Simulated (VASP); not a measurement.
Set up this calculation in VASP 6.6.1, as the native input.

```yaml
Task: single point
Functional: PBEsol
Potentials_or_basis: VASP PAW PBE potentials, release 64 (Mg_sv, Zn, O)
Cutoff: 600 eV
k_mesh: 4 × 3 × 3
Occupations: gaussian, width 0.1 eV
Spin: no spin polarisation
Dipole_correction: no
Further_INCAR_settings: LREAL = Auto; ALGO = Normal; EDIFF = 1e-06; NBANDS = 84
```

The structure of MgZn3O4 lies in POSCAR:

```
MgZn3O4
1.0
    0.0000000000      0.0000000000     -5.2022116200
    3.2471250000      5.6241854800      0.0000000000
    3.2471250000     -5.6241854800      0.0000000000
Mg Zn O
2 6 8
Direct
    0.5000000000      0.1666666700      0.3333333300
    0.0000000000      0.3333333300      0.6666666700
    0.5000000000      0.1666666700      0.8333333300
    0.5000000000      0.6666666700      0.3333333300
    0.5000000000      0.6666666700      0.8333333300
    0.0000000000      0.3333333300      0.1666666700
    0.0000000000      0.8333333300      0.6666666700
    0.0000000000      0.8333333300      0.1666666700
    0.6209900000      0.3333333300      0.6666666700
    0.6209900000      0.3333333300      0.1666666700
    0.6209900000      0.8333333300      0.6666666700
    0.6209900000      0.8333333300      0.1666666700
    0.1209900000      0.1666666700      0.3333333300
    0.1209900000      0.1666666700      0.8333333300
    0.1209900000      0.6666666700      0.3333333300
    0.1209900000      0.6666666700      0.8333333300
```

The input as run:

INCAR

```
  ALGO = Normal
  EDIFF = 1E-6
  ENCUT = 600
  GGA = PS
  GGA_COMPAT = False
  ISIF = 2
  ISMEAR = 0
  LASPH = True
  LCHARG = False
  LREAL = Auto
  LWAVE = False
  NBANDS = 84
  NELM = 120
  PREC = Accurate
  SIGMA = 0.1
```

KPOINTS

```
k-points
0
Gamma
  4 3 3
```

Potentials or basis: VASP PAW PBE potentials, release 64 (Mg_sv, Zn, O).

The run is started by

```bash
$ cat potpaw_PBE.64/Mg_sv/POTCAR potpaw_PBE.64/Zn/POTCAR potpaw_PBE.64/O/POTCAR > POTCAR
$ mpirun -np 1 vasp_std > vasp.out
```

Results of the run:

```json
{
  "Pressure": "-0.3 GPa",
  "Largest force": "0.185 eV/Å",
  "Band gap on the k mesh": "1.25 eV, direct"
}
```

Caveat: the cutoff is under 1.25 times the usual one of these potentials, so pressure, stress and relaxed cells hold a basis-set (Pulay) error; the PAW data sets were made with another functional, which shifts forces and pressure a little.

It took 4.4 min on 1 thread of Intel(R) Xeon(R) 6975P-C (Granite Rapids) (shared host), peak memory 0.42 GiB.

Refining the calculation:

A setting needs another look in the VASP run above. ENCUT = 600 eV leaves little margin over the default cutoff (ENMAX) of the Mg_sv potential. An incomplete basis shows most in the stress, where it acts as a false pressure (Pulay stress), and so also in a relaxed cell. The usual choice for stresses is about 1.3 times the largest ENMAX.

So the calculation was run again with this line in the INCAR, and nothing else changed:

```
ENCUT = 650
```

|  | first run | second run |
| --- | --- | --- |
| pressure (GPa) | -0.28 | -0.41 |
| gap on the k mesh (eV) | 1.25 | 1.25 |
| largest force on an atom (eV/Å) | 0.185 | 0.183 |

Here the changes are small in absolute terms, which could only be known by checking.

Both runs used VASP 6.6.1, the later one in a build with local bug fixes that don't change this comparison. The second took 8.3 min on one core of an Intel Xeon Platinum 8375C, on a shared host.
